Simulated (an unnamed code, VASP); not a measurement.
**Ge (Germanium): VASP beside the unnamed code**

Wanted: the spread between two codes on one cell, functional and k mesh. The cell is taken from a series of runs on this material, whose earlier steps may have relaxed, scaled, displaced or heated it; both programs get it as it stands.

Main program and level: unnamed code; plane waves, with VASP 6.6.1 beside it; HSE06 form with 90 % exact exchange, screening 0.2078 1/A.

### 1. The starting structure

Symmetry: Fd-3m, No. 227, cubic system. Conventional cell: a = 5.658 Å, b = 5.658 Å, c = 5.658 Å, α = 90.00°, β = 90.00°, γ = 90.00°. Nearest to Ge lie 4 Ge at 2.45 Å.

As a file:

```cif
data_structure
_symmetry_space_group_name_H-M 'Fd-3m:1'
_symmetry_Int_Tables_number 227
_cell_length_a 5.6578
_cell_length_b 5.6578
_cell_length_c 5.6578
_cell_angle_alpha 90.000
_cell_angle_beta 90.000
_cell_angle_gamma 90.000
_cell_volume 181.11
loop_
_atom_site_label
_atom_site_type_symbol
_atom_site_symmetry_multiplicity
_atom_site_Wyckoff_symbol
_atom_site_fract_x
_atom_site_fract_y
_atom_site_fract_z
_atom_site_occupancy
Ge1 Ge 8 b 0.00000 0.00000 0.50000 1
```

### 2. The unnamed code: G0W0 gap, HSE06 form with 90 % exact exchange, screening 0.2078 1/A

The unnamed code runs on its PAW soft_1 files.

Quasiparticle shifts depend on high empty states and on the cores, so they are the hardest test of two PAW sets.

The input, input.yaml:

```yaml
crystal:
  lattice:
    - [0.0, 2.82891, 2.82891]
    - [2.82891, 0.0, 2.82891]
    - [2.82891, 2.82891, 0.0]
  atoms:
    - { symbol: Ge, position: [0.0, 0.0, 0.0] }
    - { symbol: Ge, position: [0.25, 0.25, 0.25] }
kpoints:
  mp_grid: { grid: [6, 6, 6] }
hamiltonian:
  xc:
    exchange: pbe
    correlation: pbe
    exx: { coeff: 0.9, omega: 0.2078 }
  pseudopotentials: { kind: paw, paw: { folder: soft_1 } }
scf:
  occupations: { method: fixed }
gw:
  n_empty_bands: 188
  ecut_chi: 150.0
  qp_bands: [v2, c2]
  qp_kpoints: band_edges
  screening: { model: contour_deformation }
```

Started as:

```sh
> dft run input.yaml --threads 3 --pin off --max-ram 92160MiB --backend cuda --events-out ev --progress --plain --runs-dir out --devices 1 --max-vram 13GiB
```

Numbers of over 12 decimals in the logs are rounded to 6 here.

The log of the run:

```text
GPUs: using 1 of 1 available (devices: 1).
Engine: dft, x86_64-unknown-linux-gnu
Pseudopotentials: kind: paw
Pseudopotential: Ge, paw, valence charge 14, recommended cutoff 420 eV (normal), soft_1/Ge.paw
Functional definition: unnamed
  parameter a_1 = 0.9
  parameter omega_1 = 0.2078/angstrom
  exchange = pbe_x + (-a_1)*pbe_x_sr(omega_1) + a_1*exact_x_sr(omega_1)
  correlation = pbe_c
davidson cushion auto → on  (no smearing: the cushion is to keep the highest requested band from converging to the state above it; pin scf.eigensolver.cushion to override)
device memory: the entry about to start is reckoned to put 0.5 GiB on a device that reports 44.8 GiB free (of which the cap on the GPU budget leaves the run 13.0 GiB)
GPU FFT provider: cuFFT
GPU libraries: cuBLAS 13.8.2, cuFFT 12.4.0, cuSOLVER 12.3.4
Crystal: 2 atoms, lattice volume = 45.278 Å³
Basis set: ecut = 420 eV, 893 PW (Γ)
Bands: 18, of which v1, the nominal top of the filled ones, is band 14 counted from 1 (13 counted from 0)
Symmetry: 48 space group operations
Space group: Fd-3m (ITA 227), of the structure as read, at distance tolerance 3.6e-5 Å
k-points: 16 of 216
Non-local potential: Ge, projectors of the file, l = 0: 2, l = 1: 2, l = 2: 3, l = 3: 1
PAW form: soft (Blöchl's): semilocal exchange-correlation on the pseudo side does not see the compensation charge
PAW frozen core: Ge, regenerated for the run's functional, and the local potential with it (the file was generated under x = pbe(κ = 0.804, μ = 0.219515), c = pbe(β = 0.066725))
PAW one-centre angular grid: Ge, 590 points (default); XC on 64 Gauss nodes
Initial density: superposition of atomic densities (chi_scale 0.1, normalization cell)
Initial wavefunctions: pseudopotential atomic-orbital guess
GPU buffer pool allocated for 19683 grid points (all kernels)
GPU transforms: local potential and band sums: pruned to the plane-wave sphere, on 25×27×27
Functional: x = pbe(κ = 0.804, μ = 0.219515), c = pbe(β = 0.066725), warm-up for x = pbe(κ = 0.804, μ = 0.219515) + 0.9 (exact − pbe) at short range (hse, ω = 0.2078 Å⁻¹), c = pbe(β = 0.066725)
SCF iter   1: F=—  HF=-8589.917999 eV  |F-HF|=—  |Δ(HF+E_count)|=         —  Δρ=3.56e-2  dr2=4.52e-1  ethr=1.00e-1  ⟨swp⟩=4.7  Hψ=839  notcnv=0
preconditioner: auto → none  [insulator: Δε(μ)=0.001 eV  Ē_g=23.271 eV  n_scr=14 (ndim 8)  ℏωp=29.2 eV  f_vac=0.000]
SCF iter   2: F=—  HF=-8589.915287 eV  |F-HF|=—  |Δ(HF+E_count)|=   2.71e-3  Δρ=1.85e-2  dr2=1.03e-1  ethr=1.61e-3  ⟨swp⟩=3.8  Hψ=717  notcnv=0  defer=1
iter 3 solved again at ethr=4.17e-6 eV; its pass at ethr=3.67e-4 eV (dr2=1.17e-3 eV) is discarded
SCF iter   3: F=—  HF=-8589.918522 eV  |F-HF|=—  |Δ(HF+E_count)|=   3.24e-3  Δρ=1.65e-3  dr2=1.17e-3  ethr=4.17e-6  ⟨swp⟩=4.1  Hψ=1663  notcnv=0
SCF iter   4: F=—  HF=-8589.916159 eV  |F-HF|=—  |Δ(HF+E_count)|=   2.36e-3  Δρ=1.09e-3  dr2=1.91e-4  ethr=4.17e-6  ⟨swp⟩=4.0  Hψ=1024  notcnv=0
SCF iter   5: F=—  HF=-8589.916232 eV  |F-HF|=—  |Δ(HF+E_count)|=   7.23e-5  Δρ=1.26e-4  dr2=4.60e-6  ethr=6.83e-7  ⟨swp⟩=3.2  Hψ=745  notcnv=0
SCF iter   6: F=-8589.916232 eV  HF=-8589.916232 eV  |F-HF|=6.89e-8  |Δ(HF+E_count)|=   2.96e-7  Δρ=1.95e-5  dr2=1.06e-7  ethr=1.64e-8  ⟨swp⟩=3.6  Hψ=862  notcnv=0
SCF 1 stopped early in 6 iterations: F = -8589.916232 eV  dr2 = 1.06e-7
  greatest PAW one-centre occupation: 0.998 electrons in one spin orbital (limit 2), on the Ge atom at site 1 (counted from 0), in its partial waves of l = 2
device memory: the entry about to start is reckoned to put 1.2 GiB on a device that reports 45.3 GiB free (of which the cap on the GPU budget leaves the run 13.0 GiB)
GPU FFT provider: cuFFT
GPU libraries: cuBLAS 13.8.2, cuFFT 12.4.0, cuSOLVER 12.3.4
Initial density: handed on by an earlier stage of this run
Initial wavefunctions: those handed on with the density
GPU buffer pool allocated for 19683 grid points (all kernels)
GPU transforms: local potential and band sums: pruned to the plane-wave sphere, on 25×27×27
Functional: x = pbe(κ = 0.804, μ = 0.219515) + 0.9 (exact − pbe) at short range (hse, ω = 0.2078 Å⁻¹), c = pbe(β = 0.066725)
Exchange kernel: α = 0.9000, screened, ω = 0.2078 Å⁻¹, Wigner–Seitz truncation, v(0) = 1047.3371 eV·Å³, q-mesh 6×6×6, nearest image of the exchange supercell L = 24.00 Å, pair-density grid 20×20×20, without the augmentation charges, whose exchange is taken in its separable form by FFT convolution over the k-point mesh (sized by the pseudopotential files, 24×24×24 at the most), smooth part of the exact exchange by density-matrix convolution in up to 2.45 GiB of GPU memory as planned if the GPU has room (build and FFT work areas not counted)
Frozen-core exchange: fock
SCF iter   1: F=—  HF=-8597.112046 eV  |F-HF|=—  |Δ(HF+E_count)|=         —  Δρ=2.43e-2  dr2=8.63e-2  ethr=3.80e-9  ⟨swp⟩=8.8  Hψ=2199  notcnv=0
[...]
NSCF: frozen V_eff on 1 k-points
device memory: the entry about to start is reckoned to put 0.3 GiB on a device that reports 49.7 GiB free (of which the cap on the GPU budget leaves the run 13.0 GiB)
NSCF: frozen V_eff on 1 k-points
hybrid SCF converged: 3 outer / 14 inner (+6 warm-up), last move |dexx| = 1.06e-6 eV, tail = 2.22e-7 eV
Stability not checked: this state was not tested for a lower state beside it, because the functional holds exact exchange (a hybrid, or Hartree-Fock), whose exchange loop this test does not read (fock_operator; see scf.lower_state_search)
Free energy (F): -8597.263869 eV
Frozen-core exchange: fock
Harris-Foulkes:  -8597.263869 eV  (|F-HF|=4.82e-8)
Internal energy: -8597.263869 eV  (E = F + TS)
E sigma→0 (E₀):  -8597.263869 eV
Fermi energy:    7.180799 eV
--- Per-component energies (eV) ---
  E_band       = -578.566451
  E_kinetic    = 180.033124
  E_local      = -4502.570116  (includes V_loc(G=0)·N_el)
  E_nonlocal   = 430.455102
  E_hartree    = 2157.891604
  E_xc         = -45.687147
  E_vxc        = -40.824929  (∫ρ·V_xc dr)
  E_exx        = -396.129435  (= α·E_x^exact, valence–valence)
  E_paw        = -3731.195273  (= ΣΔE_a)
  E_vpaw       = -169.185407  (= ΣTr[D̂ρ^β])
  E_aug_tail   = 0.000039  (compensation charges beyond the density's cutoff)
  E_ewald      = -2687.134708
  E_core_change = -2.927060  (= ΣΔE_core)
  E_smearing   = -0.000000  (= −TS)
  E_closure    = -0.000000  (closes the sum)
  Σ components = -8597.263869   (vs F -8597.263869, Δ=1.82e-12)
--- Band table (eV; the first three rows and the last of 16) ---
  k-point 0: bands = [... 10 lower, -9.9144, 7.1808, 7.1808, 7.1808, 10.8974, 12.3920]
  k-point 1: bands = [... 10 lower, -9.4456, 3.7156, 6.5829, 6.5829, 11.1266, 13.2161]
  k-point 2: bands = [... 10 lower, -8.1334, -0.5018, 5.7382, 5.7382, 10.3558, 13.7897]
  k-point 15: bands = [... 10 lower, -4.2905, -4.2905, 2.4234, 2.4234, 12.4566, 12.4566]
  guard bands above this table: 2 of the run's 18 bands. The solve was not asked for them (output.publish_guard_bands: true or output.eigenvalues: true publishes all)
--- G₀W₀: contour deformation, 6 samples at zero and on the imaginary axis and 2 off it, 216 q-points, 188 empty bands' worth ---
  eigenvalues of the whole cell's RPA ε∞ on this k-mesh (on a slab, of 1 + 4πα/V) = 7.4435, 7.4435, 7.4435; static W/v taken at q = 0 is 0.134345
  bands read: the sum over 202 bands ends inside a degenerate multiplet in 2 slots, whose members it reads at an even weight; the widest, k=0: bands 202 to 204 (counted from 1) at 1/3 each
  gw.qp_kpoints: band_edges: 9 of 16 stored k-points solved, in 2 passes; an edge of the gap read off the rows below is read off those points alone
    valence top: of the k-points left out ik 4 came nearest to being solved in a further pass, in band 13 (counted from 1, as in the quasiparticle table): it holds the edge there only if its correction is more favourable than any solved in that band by at least 0.785 eV; those differ by 0.753 eV
    conduction bottom: of the k-points left out ik 4 came nearest to being solved in a further pass, in band 15 (counted from 1, as in the quasiparticle table): it holds the edge there only if its correction is more favourable than any solved in that band by at least 0.660 eV; those differ by 0.604 eV
    ik  band        ε_KS         Σx   Σc(E_QP)       V_xc       Z   E_QP_lin       E_QP  E_QP is
     0    13      7.1808   -15.4489     0.5989   -15.3691  0.8393     7.6987     7.7000  root
     0    14      7.1808   -15.4489     0.5989   -15.3691  0.8393     7.6987     7.7000  root
     0    15     10.8974   -11.2702    -3.8534   -14.1185  0.8376     9.8979     9.8923  root
     0    16     12.3920    -7.6307    -3.6611   -10.6429  0.8333    11.7461    11.7432  root
     1    13      6.5829   -15.2657     0.6831   -15.1567  0.8369     7.1554     7.1571  root
     1    14      6.5829   -15.2657     0.6831   -15.1567  0.8369     7.1554     7.1571  root
     1    15     11.1266    -9.0359    -3.6722   -11.9633  0.8384    10.3851    10.3818  root
     1    16     13.2161    -7.6636    -3.8015   -10.7265  0.8289    12.4815    12.4775  root
     2    13      5.7382   -15.2504     0.8642   -15.0717  0.8328     6.4210     6.4237  root
     2    14      5.7382   -15.2504     0.8642   -15.0717  0.8328     6.4210     6.4237  root
     2    15     10.3558    -8.9110    -3.5455   -11.8196  0.8415     9.7212     9.7189  root
     2    16     13.7897    -6.9874    -3.9080   -10.1210  0.8270    13.0203    13.0153  root
     3    13      5.4079   -15.2814     0.9400   -15.0781  0.8311     6.1413     6.1446  root
     3    14      5.4079   -15.2814     0.9400   -15.0781  0.8311     6.1413     6.1446  root
     3    15     10.0694    -8.9920    -3.5063   -11.8927  0.8424     9.4658     9.4638  root
     3    16     13.6779    -6.6499    -3.8829    -9.7943  0.8290    12.9440    12.9394  root
     8    13      4.1265   -14.5766     1.0911   -14.3263  0.8241     4.9624     4.9674  root
     8    14      6.3377   -15.3535     0.7400   -15.2244  0.8357     6.9467     6.9486  root
     8    15     12.2431    -8.8147    -3.8315   -11.8129  0.8331    11.4145    11.4098  root
     8    16     13.6063    -7.5441    -3.8330   -10.6478  0.8286    12.8815    12.8771  root
     9    13      3.8517   -14.9912     1.2428   -14.6948  0.8213     4.7916     4.7981  root
     9    14      3.8517   -14.9912     1.2428   -14.6948  0.8213     4.7916     4.7981  root
     9    15      9.9618    -6.8435    -3.3828    -9.8255  0.8447     9.5619     9.5609  root
     9    16     11.6226    -6.2505    -3.7035    -9.3496  0.8399    11.0207    11.0182  root
[...]
11    13      1.4771   -14.5030     1.7289   -14.0459  0.7964     2.7304     2.7490  root
    11    14      4.2317   -15.0799     1.1680   -14.8040  0.8240     5.1182     5.1237  root
    11    15     11.0157    -6.7221    -3.5819    -9.7669  0.8417    10.4804    10.4786  root
    11    16     16.3913    -6.1113    -4.3891    -9.4040  0.8050    15.3074    15.2948  root
    12    13      3.1953   -15.0325     1.3892   -14.6987  0.8162     4.2416     4.2507  root
    12    14      3.1953   -15.0325     1.3892   -14.6987  0.8162     4.2416     4.2507  root
    12    15     10.0666    -6.5069    -3.4492    -9.5369  0.8450     9.6485     9.6474  root
    12    16     10.0666    -6.5069    -3.4492    -9.5369  0.8450     9.6485     9.6474  root
```

The job ended after 51 s (1 × NVIDIA H100 80GB HBM3 (shared by up to 6 runs) with 3 threads of AMD EPYC 7R13 (Zen 3), shared host; peak memory 1.5 GiB).

### Correction: the share of exact exchange, and the frequency grid

The input and log of the run discussed here aren't shown above.

The two programs did not start from the same functional. The comparison was meant to have 90 % exact exchange, as the headings say and as the unnamed code was given, but the INCAR of VASP's G0W0 run has AEXX = 0.25. That is a valid input, so VASP had no reason to object, and the first comparison says nothing about the programs. The ground state, the empty bands and the GW step all have to be run again with the right share.

The frequency grid is coarse too. NOMEGA = 64 has to cover frequencies up to 199 eV, and near 10 eV its points are 0.35 eV apart. A coarse grid also brings a wide broadening, because the default CSHIFT goes as OMEGAMAX/NOMEGA, and that shifts the quasiparticle levels.

The rerun takes more frequencies, sets the end of the grid's dense part (OMEGAMAX), and fixes CSHIFT so that grid and broadening can be tested one at a time. After a fresh ground state and empty bands, the GW step runs with these changes:

```diff
-AEXX = 0.25
+AEXX = 0.9
-HFSCREEN = 0.2
+HFSCREEN = 0.2078
-NOMEGA = 64
+NOMEGA = 384
+MAXMEM = 1400
+OMEGAMAX = 30
+CSHIFT = 0.2
```

MAXMEM only caps each rank's memory. Started by `mpirun -np 16 vasp_std`, it gives these band edges in OUTCAR:

```text
 k-point   1 :       0.0000    0.0000    0.0000
  band No.  KS-energies  QP-energies   sigma(KS)   V_xc(KS)     V^pw_x(r,r')   Z            occupation Imag(sigma)
    ...
     14       1.5569       2.1016     -12.5912     -13.2422     -13.3026       0.8367       2.0000      -0.0001
    ...
 k-point   4 :       0.5000    0.0000    0.0000
  band No.  KS-energies  QP-energies   sigma(KS)   V_xc(KS)     V^pw_x(r,r')   Z            occupation Imag(sigma)
    ...
     15       4.4767       3.9761      -9.9574      -9.3608      -6.4520       0.8390       0.0000      -0.0401
```

One finer run alone wouldn't show convergence, so it is part of a series:

| run | NOMEGA | OMEGAMAX (eV) | CSHIFT (eV) | spacing near 10 eV (eV) | gap (eV) |
| --- | --- | --- | --- | --- | --- |
| first run | 64 | default | default | 0.35 | 1.062 |
| with AEXX mended | 64 | default | default | 0.83 | 1.889 |
| test | 192 | 30 | 0.4 | 0.30 | 1.884 |
| test | 192 | 30 | 0.2 | 0.30 | 1.875 |
| rerun | 384 | 30 | 0.2 | 0.15 | 1.875 |

Doubling the grid from 192 to 384 points moves the gap by 1 meV. Halving the broadening from 0.4 to 0.2 eV moves it by 8 meV. So the frequency integration is now good to about 0.02 eV. Differences are taken before rounding. The first run was on 8 MPI ranks of Intel Xeon 6975P-C (Granite Rapids), shared host. The new runs used another build of VASP 6.6.1, on 16 MPI ranks of AMD EPYC (Zen 4) in a virtual machine, shared host.

The quasiparticle gap on this mesh is 1.87 eV, not 1.06 eV: the first set-up put it 0.81 eV (43 %) too low. The reruns keep the bands, response cutoff and k mesh of the first, so they say nothing about convergence in those.

[end of part 1 of 2]

[Lines on the potential files, build, host, timing and source positions are cut from VASP's logs without a mark.]

[Logs are printed without paths, hosts, clocks, repeated set-up lines and the standing remarks that a program may print on its own settings, such as how far it seeks lower states.]

[Hosts, paths, dates, database ids (printed as entryN), source tags and the programs' standing remarks are cut or masked in the printed files.]

[VASP runs that did not converge can be left out without a line of their own.]
